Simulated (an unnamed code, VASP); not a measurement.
# WO2: VASP beside the unnamed code, part 2 of 2

One calculation is typed for both programs; each brings its own data sets. How far apart do they land? The cell is taken from a series of runs on this material, whose earlier steps may have relaxed, scaled, displaced or heated it; both programs get it as it stands.

VASP 6.6.1 and the unnamed code.

So far: Starting point; the unnamed code: zone-centre phonons, LDA.

## Step 3: VASP: zone-centre phonons, LDA

Level of this step: LDA, no spin polarisation; plane waves and PAW (W, O) (VASP).

The same cell, functional (in two slightly different forms), mesh and smearing now go to VASP, with its own data sets.

Lines of VASP's logs that name or quote its potential files are left out.

INCAR

```
SYSTEM = WO2
PREC = Accurate
ENCUT = 600
EDIFF = 1E-08
NELM = 120
ISMEAR = 1
SIGMA = 0.2
LREAL = .FALSE.
ALGO = Normal
GGA = CA
NBANDS = 15
LASPH = .TRUE.
LORBIT = 11
LWAVE = .FALSE.
LCHARG = .FALSE.
ISIF = 2
LDIPOL = .TRUE.
IDIPOL = 3
DIPOL = 0.5 0.5 0.353
LVHAR = .TRUE.
IBRION = 8
GGA_COMPAT = .FALSE.
NELMDL = -8
KPAR = 2
```

POSCAR

```
WO2
1.0
    2.9972852933      0.0000000000      0.0000000000
   -1.4986426467      2.5957252064      0.0000000000
    0.0000000000      0.0000000000     28.3080000000
W O
1 2
Direct
    0.0000000000      0.0000000000      0.3532570298
    0.3333333333      0.6666666667      0.3920943637
    0.6666666667      0.3333333333      0.3144196959
```

KPOINTS

```
Automatic mesh
0
Gamma
18 18 1
0 0 0
```

PAW data sets: W and O (LDA family, release 64).

On the command line:

```sh
> mpirun -np 2 vasp_std
```

Numbers of over 12 decimals in the logs are rounded to 6 here.

The program printed:

```text
[banner, memory and clock lines left out]
running    2 mpi-ranks, on    1 nodes
 distrk:  each k-point on    1 cores,    2 groups
 distr:  one band on    1 cores,    1 groups

 POSCAR found type information on POSCAR W O
 POSCAR found :  2 types and       3 ions
 LDA part: xc-table for (Slater(with rela. corr.)+CA(PZ))
 , standard interpolation
 POSCAR, INCAR and KPOINTS ok, starting setup
 FFT: planning ... GRIDC
 FFT: planning ... GRID_SOFT
 FFT: planning ... GRID
 WAVECAR not read
 entering main loop
       N       E                     dE             d eps       ncg     rms          rms(c)
DAV:   1     0.175623859765E+03    0.17562E+03   -0.68446E+03  1110   0.974E+02
DAV:   2    -0.100100611589E+02   -0.18563E+03   -0.17326E+03  1997   0.208E+02
DAV:   3    -0.346050664390E+02   -0.24595E+02   -0.24374E+02  1530   0.997E+01
DAV:   4    -0.350494756914E+02   -0.44441E+00   -0.44208E+00  1553   0.157E+01
DAV:   5    -0.350553072764E+02   -0.58316E-02   -0.58275E-02  1411   0.164E+00
DAV:   6    -0.350554197861E+02   -0.11251E-03   -0.11248E-03  1565   0.222E-01
DAV:   7    -0.350554232652E+02   -0.34791E-05   -0.34778E-05  1524   0.319E-02
DAV:   8    -0.350554233719E+02   -0.10666E-06   -0.10696E-06  1544   0.533E-03    0.355E+01
DAV:   9    -0.307395270207E+02    0.43159E+01   -0.19551E+01  1257   0.372E+01    0.118E+01
DAV:  10    -0.304421177510E+02    0.29741E+00   -0.38872E+00  1299   0.182E+01    0.120E+01
DAV:  11    -0.302256021502E+02    0.21652E+00   -0.67554E-01  1615   0.804E+00    0.419E+00
DAV:  12    -0.302035667361E+02    0.22035E-01   -0.67055E-02  1418   0.271E+00    0.790E-01
DAV:  13    -0.302034311685E+02    0.13557E-03   -0.29759E-03  1608   0.416E-01    0.312E-01
DAV:  14    -0.302032780489E+02    0.15312E-03   -0.10847E-03  1551   0.259E-01    0.163E-01
[...]
DAV:  21    -0.302033668489E+02   -0.15100E-05   -0.51503E-08  1537   0.107E-03    0.849E-04
DAV:  22    -0.302033677148E+02   -0.86588E-06   -0.12055E-08  1301   0.465E-04    0.224E-04
DAV:  23    -0.302033686169E+02   -0.90212E-06   -0.26492E-08  1278   0.538E-04    0.330E-04
DAV:  24    -0.302033688834E+02   -0.26649E-06   -0.41696E-09  1252   0.236E-04    0.111E-04
DAV:  25    -0.302033690423E+02   -0.15893E-06   -0.28581E-09  1217   0.200E-04    0.686E-05
DAV:  26    -0.302033690669E+02   -0.24532E-07   -0.16367E-10  1283   0.958E-05    0.247E-05
DAV:  27    -0.302033691202E+02   -0.53321E-07   -0.81855E-10  1080   0.104E-04    0.275E-05
DAV:  28    -0.302033691300E+02   -0.97982E-08   -0.56425E-11  1108   0.496E-05
   1 F= -.30203369E+02 E0= -.30202249E+02  d E =-.336088E-02
 Linear response reoptimize wavefunctions to high precision
DAV:   1    -0.302033691333E+02   -0.33162E-08    0.38192E-11  1227   0.262E-05
DAV:   2    -0.302033691333E+02   -0.30923E-10    0.50103E-11  1192   0.801E-06
 Linear response DOF=           4
 Linear response progress:
  Degree of freedom:   1/  4
       N       E                     dE             d eps       ncg     rms          rms(c)
RMM:   1    -0.109245868069E+00   -0.10925E+00   -0.83146E-02  6118   0.203E+00
RMM:   2    -0.104994212016E+00    0.42517E-02   -0.48153E-03  4243   0.484E-01    0.164E-01
RMM:   3    -0.104641328920E+00    0.35288E-03   -0.23902E-04  4324   0.887E-02    0.950E-02
RMM:   4    -0.104641085570E+00    0.24335E-06   -0.29744E-04  4344   0.105E-01    0.961E-03
RMM:   5    -0.104678533448E+00   -0.37448E-04   -0.28441E-06  4711   0.115E-02    0.395E-03
RMM:   6    -0.104698948109E+00   -0.20415E-04   -0.75207E-07  4710   0.394E-03    0.807E-04
RMM:   7    -0.104698667614E+00    0.28050E-06   -0.48776E-08  4731   0.115E-03    0.229E-04
RMM:   8    -0.104698929072E+00   -0.26146E-06    0.86355E-08  4913   0.249E-04    0.370E-05
RMM:   9    -0.104698864544E+00    0.64528E-07   -0.25934E-09  5095   0.549E-05    0.132E-05
RMM:  10    -0.104698893235E+00   -0.28690E-07   -0.22302E-08  4790   0.202E-05    0.268E-06
RMM:  11    -0.104698898635E+00   -0.54004E-08   -0.31021E-08  4984   0.754E-06    0.937E-07
 first order change of Fermi-energy   0.70056E-02
 force on displaced ion       1 direction 1 :  -9.340   0.000   0.000
 Linear response progress:
  Degree of freedom:   2/  4
       N       E                     dE             d eps       ncg     rms          rms(c)
RMM:   1    -0.157927549409E+00   -0.15793E+00   -0.11324E-01  2531   0.202E+00
RMM:   2    -0.153222118182E+00    0.47054E-02   -0.40866E-03  1825   0.465E-01    0.268E-01
RMM:   3    -0.147839763410E+00    0.53824E-02   -0.14331E-02  1887   0.562E-01    0.326E-01
RMM:   4    -0.146018309129E+00    0.18215E-02   -0.24822E-03  1815   0.320E-01    0.120E-01
RMM:   5    -0.145417134837E+00    0.60117E-03   -0.30331E-03  1936   0.325E-01    0.321E-02
RMM:   6    -0.145708232083E+00   -0.29110E-03   -0.85755E-05  1857   0.537E-02    0.165E-02
RMM:   7    -0.145785784213E+00   -0.77552E-04   -0.28072E-05  1898   0.290E-02    0.477E-03
RMM:   8    -0.145954912198E+00   -0.16913E-03   -0.36219E-05  1930   0.253E-02    0.183E-03
RMM:   9    -0.145980819476E+00   -0.25907E-04   -0.31212E-06  2000   0.669E-03    0.134E-03
RMM:  10    -0.146004801276E+00   -0.23982E-04   -0.24975E-06  1968   0.527E-03    0.715E-04
RMM:  11    -0.146017150374E+00   -0.12349E-04   -0.17670E-06  2068   0.395E-03    0.403E-04
RMM:  12    -0.146017008668E+00    0.14171E-06   -0.29975E-07  2024   0.211E-03    0.212E-04
RMM:  13    -0.146013939271E+00    0.30694E-05    0.46398E-07  2074   0.117E-03    0.126E-04
RMM:  14    -0.146007998604E+00    0.59407E-05   -0.72156E-07  2090   0.762E-04    0.808E-05
RMM:  15    -0.146004106051E+00    0.38926E-05    0.72235E-07  2039   0.366E-04    0.283E-05
RMM:  16    -0.146002299608E+00    0.18064E-05    0.80804E-08  2030   0.195E-04    0.219E-05
RMM:  17    -0.146001302711E+00    0.99690E-06    0.17065E-07  2037   0.157E-04    0.484E-06
RMM:  18    -0.146001137973E+00    0.16474E-06    0.64185E-08  2043   0.685E-05    0.218E-06
RMM:  19    -0.146001075472E+00    0.62501E-07    0.21064E-08  2043   0.327E-05    0.863E-07
RMM:  20    -0.146001117253E+00   -0.41781E-07    0.38473E-09  1809   0.137E-05    0.824E-07
RMM:  21    -0.146001172027E+00   -0.54774E-07   -0.55191E-09  1904   0.973E-06    0.435E-07
RMM:  22    -0.146001229766E+00   -0.57739E-07   -0.35438E-09  1851   0.610E-06    0.232E-07
RMM:  23    -0.146001260057E+00   -0.30291E-07   -0.31403E-09  1873   0.545E-06    0.925E-08
 first order change of Fermi-energy   0.12005E+00
 force on displaced ion       1 direction 3 :  -0.000   0.000 -24.511
 Linear response progress:
  Degree of freedom:   3/  4
       N       E                     dE             d eps       ncg     rms          rms(c)
RMM:   1    -0.351242824876E+00   -0.35124E+00    0.31989E-01 10370   0.433E+00
RMM:   2    -0.346899302226E+00    0.43435E-02   -0.72734E-03  7527   0.673E-01    0.275E-01
RMM:   3    -0.347998361523E+00   -0.10991E-02   -0.49624E-04  7281   0.148E-01    0.155E-01
RMM:   4    -0.349580845064E+00   -0.15825E-02   -0.32870E-04  6927   0.128E-01    0.166E-02
RMM:   5    -0.349477745408E+00    0.10310E-03   -0.15838E-05  8308   0.266E-02    0.450E-03
RMM:   6    -0.349427062488E+00    0.50683E-04   -0.94801E-07  7774   0.648E-03    0.185E-03
RMM:   7    -0.349422053242E+00    0.50092E-05   -0.14096E-07  8935   0.190E-03    0.127E-03
RMM:   8    -0.349421073255E+00    0.97999E-06   -0.36431E-08  8750   0.783E-04    0.302E-04
RMM:   9    -0.349421363771E+00   -0.29052E-06   -0.24122E-08  8965   0.164E-04    0.385E-05
RMM:  10    -0.349421425251E+00   -0.61480E-07   -0.66179E-08  8812   0.522E-05    0.237E-05
RMM:  11    -0.349421412248E+00    0.13003E-07    0.15923E-08  9281   0.228E-05    0.278E-06
RMM:  12    -0.349421417784E+00   -0.55358E-08    0.18361E-09  8941   0.981E-06    0.151E-06
 first order change of Fermi-energy   0.84656E-04
 force on displaced ion       2 direction 1 :  -6.374  -0.061   0.039
 Linear response progress:
  Degree of freedom:   4/  4
       N       E                     dE             d eps       ncg     rms          rms(c)
RMM:   1    -0.420843792489E+00   -0.42084E+00    0.16216E-01  2582   0.453E+00
RMM:   2    -0.384883439866E+00    0.35960E-01   -0.15812E-02  1881   0.102E+00    0.583E-01
RMM:   3    -0.384685301498E+00    0.19814E-03   -0.93247E-03  1842   0.584E-01    0.375E-01
[... 5 lines left out ...]
RMM:   9    -0.384871502019E+00   -0.38312E-04   -0.20618E-06  1947   0.601E-03    0.678E-04
RMM:  10    -0.384888381877E+00   -0.16880E-04   -0.10367E-06  2049   0.371E-03    0.391E-04
RMM:  11    -0.384888094522E+00    0.28736E-06   -0.38084E-07  2014   0.189E-03    0.250E-04
RMM:  12    -0.384885147044E+00    0.29475E-05   -0.11556E-07  2082   0.993E-04    0.119E-04
RMM:  13    -0.384880351202E+00    0.47958E-05   -0.11141E-07  2104   0.719E-04    0.610E-05
RMM:  14    -0.384877428817E+00    0.29224E-05    0.57481E-08  2080   0.305E-04    0.345E-05
RMM:  15    -0.384874234656E+00    0.31942E-05    0.16891E-07  2095   0.272E-04    0.196E-05
RMM:  16    -0.384873123747E+00    0.11109E-05    0.79742E-08  2047   0.124E-04    0.958E-06
RMM:  17    -0.384872501893E+00    0.62185E-06    0.42567E-08  2050   0.788E-05    0.501E-06
RMM:  18    -0.384872211761E+00    0.29013E-06    0.34516E-08  2072   0.769E-05    0.219E-06
RMM:  19    -0.384872200010E+00    0.11751E-07    0.33930E-08  2004   0.288E-05    0.157E-06
RMM:  20    -0.384872233271E+00   -0.33261E-07    0.10619E-08  1963   0.318E-05    0.854E-07
RMM:  21    -0.384872278143E+00   -0.44872E-07    0.14431E-08  1934   0.169E-05    0.374E-07
RMM:  22    -0.384872321624E+00   -0.43481E-07    0.66756E-09  1936   0.158E-05    0.224E-07
RMM:  23    -0.384872333288E+00   -0.11664E-07    0.38842E-09  1909   0.126E-05    0.111E-07
RMM:  24    -0.384872336125E+00   -0.28374E-08    0.73162E-10  1680   0.117E-05    0.626E-08
 first order change of Fermi-energy  -0.22399E+01
 force on displaced ion       2 direction 3 :   0.000   0.000 -18.724
 Linear response finished
```

From OUTCAR (step 3):

```text
ion  position               nearest neighbor table
   1  0.000  0.000  0.353-   2 2.05   3 2.05   3 2.05   2 2.05   3 2.05   2 2.05
   2  0.333  0.667  0.392-   1 2.05   1 2.05   1 2.05
   3  0.667  0.333  0.314-   1 2.05   1 2.05   1 2.05

  LATTYP: Found a hexagonal cell.
 ALAT       =     2.9972852933
 C/A-ratio  =     9.4445463911

 Subroutine GETGRP returns: Found 12 space group operations
 (whereof  6 operations were pure point group operations)

The static configuration has the point symmetry C_3v.
 The point group associated with its full space group is D_3d.

 Found     37 irreducible k-points:

   k-points           NKPTS =     37   k-points in BZ     NKDIM =     37   number of bands    NBANDS=     15

   dimension x,y,z NGX =    24 NGY =   24 NGZ =  240
   dimension x,y,z NGXF=    48 NGYF=   48 NGZF=  480

   ENCUT  =  600.0 eV  44.10 Ry    6.64 a.u.   5.99  5.99 56.54*2*pi/ulx,y,z

   NELECT =      18.0000    total number of electrons

 k-points in reciprocal lattice and weights: Automatic mesh
   0.00000000  0.00000000  0.00000000       0.003
   0.05555556  0.00000000  0.00000000       0.019
   0.11111111  0.00000000  0.00000000       0.019
   0.16666667  0.00000000  0.00000000       0.019
   0.22222222  0.00000000  0.00000000       0.019
   0.27777778  0.00000000  0.00000000       0.019
   0.33333333  0.00000000  0.00000000       0.019
   0.38888889  0.00000000  0.00000000       0.019
   0.44444444  0.00000000  0.00000000       0.019
[...]
0.33333333  0.27777778  0.00000000       0.037
   0.33333333  0.33333333  0.00000000       0.006

 dipolmoment           0.000000      0.000000     -0.000000 electrons x Angstroem

 average (electrostatic) potential at core
       1 -51.9989       2 -82.0149       3 -82.0149

  Total       -3.8336763     -3.8336763      0.1301039      0.0000000     -0.0000000      0.0000000
  in kB      -27.8888135    -27.8888135      0.9464661      0.0000000     -0.0000000      0.0000000
  external PRESSURE =     -18.2770536 kB  Pullay stress =       0.0000000 kB

  energy-cutoff  :      600.00
  volume of cell :      220.24
      direct lattice vectors                 reciprocal lattice vectors
     2.997285293  0.000000000  0.000000000     0.333635241  0.192624396  0.000000000
    -1.498642647  2.595725206  0.000000000     0.000000000  0.385248792  0.000000000
     0.000000000  0.000000000 28.308000000     0.000000000  0.000000000  0.035325703

 POSITION                                       TOTAL-FORCE (eV/Angst)
 -----------------------------------------------------------------------------------
      0.00000      0.00000     10.00000        -0.000000      0.000000     -0.000000
     -0.00000      1.73048     11.09941         0.000000      0.000000      0.097697
      1.49864      0.86524      8.90059        -0.000000     -0.000000     -0.097697
 -----------------------------------------------------------------------------------
    total drift:                               -0.000000     -0.000000      0.000001

 Eigenvectors and eigenvalues of the dynamical matrix
 ----------------------------------------------------

   1 f  =   17.642548 THz   110.851399 2PiTHz  588.492057 cm-1    72.963683 meV
             X         Y         Z           dx          dy          dz
      0.000000  0.000000 10.000000    -0.000000   -0.000000   -0.328559
     -0.000000  1.730483 11.099407    -0.000000   -0.000000    0.667851
      1.498643  0.865242  8.900593     0.000000    0.000000    0.667851

   2 f  =   17.160730 THz   107.824048 2PiTHz  572.420346 cm-1    70.971046 meV
             X         Y         Z           dx          dy          dz
      0.000000  0.000000 10.000000    -0.000000   -0.000000    0.000000
     -0.000000  1.730483 11.099407    -0.000000   -0.000000    0.707107
      1.498643  0.865242  8.900593     0.000000    0.000000   -0.707107

   3 f  =   11.175736 THz    70.219223 2PiTHz  372.782439 cm-1    46.219111 meV
             X         Y         Z           dx          dy          dz
      0.000000  0.000000 10.000000    -0.000000    0.000000   -0.000000
     -0.000000  1.730483 11.099407     0.434071   -0.558196   -0.000000
      1.498643  0.865242  8.900593    -0.434071    0.558196   -0.000000

   4 f  =   11.175736 THz    70.219223 2PiTHz  372.782439 cm-1    46.219111 meV
             X         Y         Z           dx          dy          dz
      0.000000  0.000000 10.000000    -0.000000    0.000000    0.000000
     -0.000000  1.730483 11.099407     0.558196    0.434071    0.000000
      1.498643  0.865242  8.900593    -0.558196   -0.434071    0.000000

   5 f  =    9.069451 THz    56.985043 2PiTHz  302.524331 cm-1    37.508220 meV
             X         Y         Z           dx          dy          dz
      0.000000  0.000000 10.000000     0.238511   -0.306714   -0.000000
     -0.000000  1.730483 11.099407    -0.399968    0.514340   -0.000000
      1.498643  0.865242  8.900593    -0.399968    0.514340   -0.000000

   6 f  =    9.069451 THz    56.985043 2PiTHz  302.524331 cm-1    37.508220 meV
             X         Y         Z           dx          dy          dz
      0.000000  0.000000 10.000000    -0.306714   -0.238511   -0.000000
     -0.000000  1.730483 11.099407     0.514340    0.399968   -0.000000
      1.498643  0.865242  8.900593     0.514340    0.399968   -0.000000

   7 f/i=    0.034451 THz     0.216463 2PiTHz    1.149168 cm-1     0.142479 meV
             X         Y         Z           dx          dy          dz
      0.000000  0.000000 10.000000    -0.357689   -0.849175    0.000000
     -0.000000  1.730483 11.099407    -0.106650   -0.253192    0.000000
      1.498643  0.865242  8.900593    -0.106650   -0.253192    0.000000

   8 f/i=    0.034451 THz     0.216463 2PiTHz    1.149168 cm-1     0.142479 meV
             X         Y         Z           dx          dy          dz
      0.000000  0.000000 10.000000    -0.849175    0.357689   -0.000000
     -0.000000  1.730483 11.099407    -0.253192    0.106650   -0.000000
      1.498643  0.865242  8.900593    -0.253192    0.106650   -0.000000

   9 f/i=    1.068102 THz     6.711081 2PiTHz   35.628037 cm-1     4.417312 meV
             X         Y         Z           dx          dy          dz
      0.000000  0.000000 10.000000    -0.000000    0.000000    0.944484
     -0.000000  1.730483 11.099407    -0.000000    0.000000    0.232326
      1.498643  0.865242  8.900593    -0.000000    0.000000    0.232326

 ELASTIC MODULI CONTR FROM IONIC RELAXATION (kBar)
 Direction    XX          YY          ZZ          XY          YZ          ZX
 --------------------------------------------------------------------------------
 XX        -433.3782   -171.9965   -320.5628      0.0000    123.1521     -0.0000
 YY        -171.9965   -433.3782   -320.5628      0.0000   -123.1521      0.0000
 ZZ        -320.5628   -320.5628   -339.4939      0.0000      0.0000      0.0000
 XY           0.0000      0.0000      0.0000   -130.6908      0.0000    146.6981
 YZ         123.1521   -123.1521      0.0000      0.0000   -116.0483      0.0000
 ZX          -0.0000      0.0000      0.0000    146.6981      0.0000   -164.6659
 --------------------------------------------------------------------------------

 vacuum level on the upper side and lower side of the slab         1.766         1.766
```

This run has no spin polarisation, so a moment on W, if there is one, isn't seen. Energies printed during the response cycles are not total energies of the cell. The data set W keeps the semicore shell frozen, which is cheaper and a little less accurate.

## Step 4: Comparison

Known differences besides the potentials themselves: the two LDA forms differ slightly; the unnamed code cuts the interaction across the vacuum, VASP repeats the sheet with a dipole correction (LDIPOL); the data sets hold 26 valence electrons in the unnamed code (on its PAW soft_1 files) and 18 in VASP; the cutoff is 420 eV in the unnamed code and 600 eV in VASP; VASP's log shows a relativistic correction to its local exchange, the unnamed code's none. Total energies have different zeros and are not compared.

Both answers:

```csv
quantity,unnamed code,VASP,difference
frequency 8 of the sorted lists (cm⁻¹),523.2,572.4,-49.2
```

That frequency is where the two lists differ most. Here are all the zone-centre modes by rising frequency (cm⁻¹; imaginary ones negative). Three are rigid translations and should lie at zero:

```
program                                                        modes
 unnamed     0.0, 0.0, 0.0, 289.8, 289.8, 354.2, 354.2, 523.2, 561.2
   VASP  -35.6, -1.1, -1.1, 302.5, 302.5, 372.8, 372.8, 572.4, 588.5
```

Not compared: the zone-centre modes one by one (VASP has an acoustic mode far from zero). Where the cell holds vacuum, a pressure given here is an average over it and none of the material.

## Step 5: What came out

| Item | Value |
| --- | --- |
| difference in frequency 8 of the sorted lists (zone-centre phonons, LDA) | -49 cm⁻¹ |

**Reading.** The difference in frequency 8 of the sorted lists is -49 cm⁻¹ (zone-centre phonons, LDA). The data sets hold unlike numbers of valence electrons (26 in the unnamed code and 18 in VASP), so part of the differences may come from the potentials. What causes the difference of the zone-centre phonons, LDA pair stays open here. 1 further pair of this series is not shown here. Such differences can come from data sets, numerical settings and the points named under the comparisons, not from the functional's error against experiment.

## A fault in the set-up: the dipole correction in a response run

The input of VASP's phonon run in step 3 combines linear response (IBRION = 8) with the dipole correction (LDIPOL). VASP doesn't warn of that, but in this version the combination can spoil the modes that move atoms along the normal. The modes show it: a free slab can be moved in any direction at no cost, so three of them must be zero, yet only two lie within 10 cm⁻¹ of zero.

The rerun leaves the dipole correction out. Changes to INCAR:

```diff
-LDIPOL = .TRUE.
-IDIPOL = 3
-DIPOL = 0.5 0.5 0.353
-LVHAR = .TRUE.
-KPAR = 2
+KPAR = 4
```

KPAR shares the k points among the ranks. Before and after:

| run | LDIPOL |
| --- | --- |
| first run | on |
| rerun | off |
| finite displacements | on |

The modes in cm⁻¹, with imaginary ones negative and each column sorted, so that a row need not be the same vibration throughout:

| no. | first run | rerun | finite displacements | unnamed code, unchanged |
| --- | --- | --- | --- | --- |
| 1 | -35.6 | -1.1 | -0.1 | 0.0 |
| 2 | -1.1 | -1.1 | 0.0 | 0.0 |
| 3 | -1.1 | -0.1 | 0.0 | 0.0 |
| 4 | 302.5 | 302.5 | 304.4 | 289.8 |
| 5 | 302.5 | 302.5 | 304.4 | 289.8 |
| 6 | 372.8 | 372.8 | 368.1 | 354.2 |
| 7 | 372.8 | 372.8 | 368.1 | 354.2 |
| 8 | 572.4 | 529.6 | 532.4 | 523.2 |
| 9 | 588.5 | 570.1 | 569.5 | 561.2 |

Finite displacements (IBRION = 6) are an independent check, and do work with the dipole correction. Row by row, the rerun and that check differ by at most 4.8 cm⁻¹. Differences are taken before rounding. The first run was on 2 MPI ranks of Intel Xeon Platinum 8488C (Sapphire Rapids), shared host. The new runs used another build of VASP 6.6.1, on 4 MPI ranks of AMD EPYC (Zen 5) in a virtual machine, shared host.

Row by row, the first run and the rerun differ most at no. 1 (-35.6 against -1.1 cm⁻¹), no. 8 (572.4 against 529.6 cm⁻¹) and no. 9 (588.5 against 570.1 cm⁻¹). Row by row, the rerun and the unnamed code differ most at no. 4 (302.5 against 289.8 cm⁻¹), no. 6 (372.8 against 354.2 cm⁻¹) and no. 7 (372.8 against 354.2 cm⁻¹). The new values replace the first ones. The other numbers above are still those of the first settings.

[Lines on the potential files, build, host, timing and source positions are cut from VASP's logs without a mark.]

[Logs are printed without paths, hosts, clocks, repeated set-up lines and the standing remarks that a program may print on its own settings, such as how far it seeks lower states.]

[Hosts, paths, dates, database ids (printed as entryN), source tags and the programs' standing remarks are cut or masked in the printed files.]

[VASP runs that did not converge can be left out without a line of their own.]
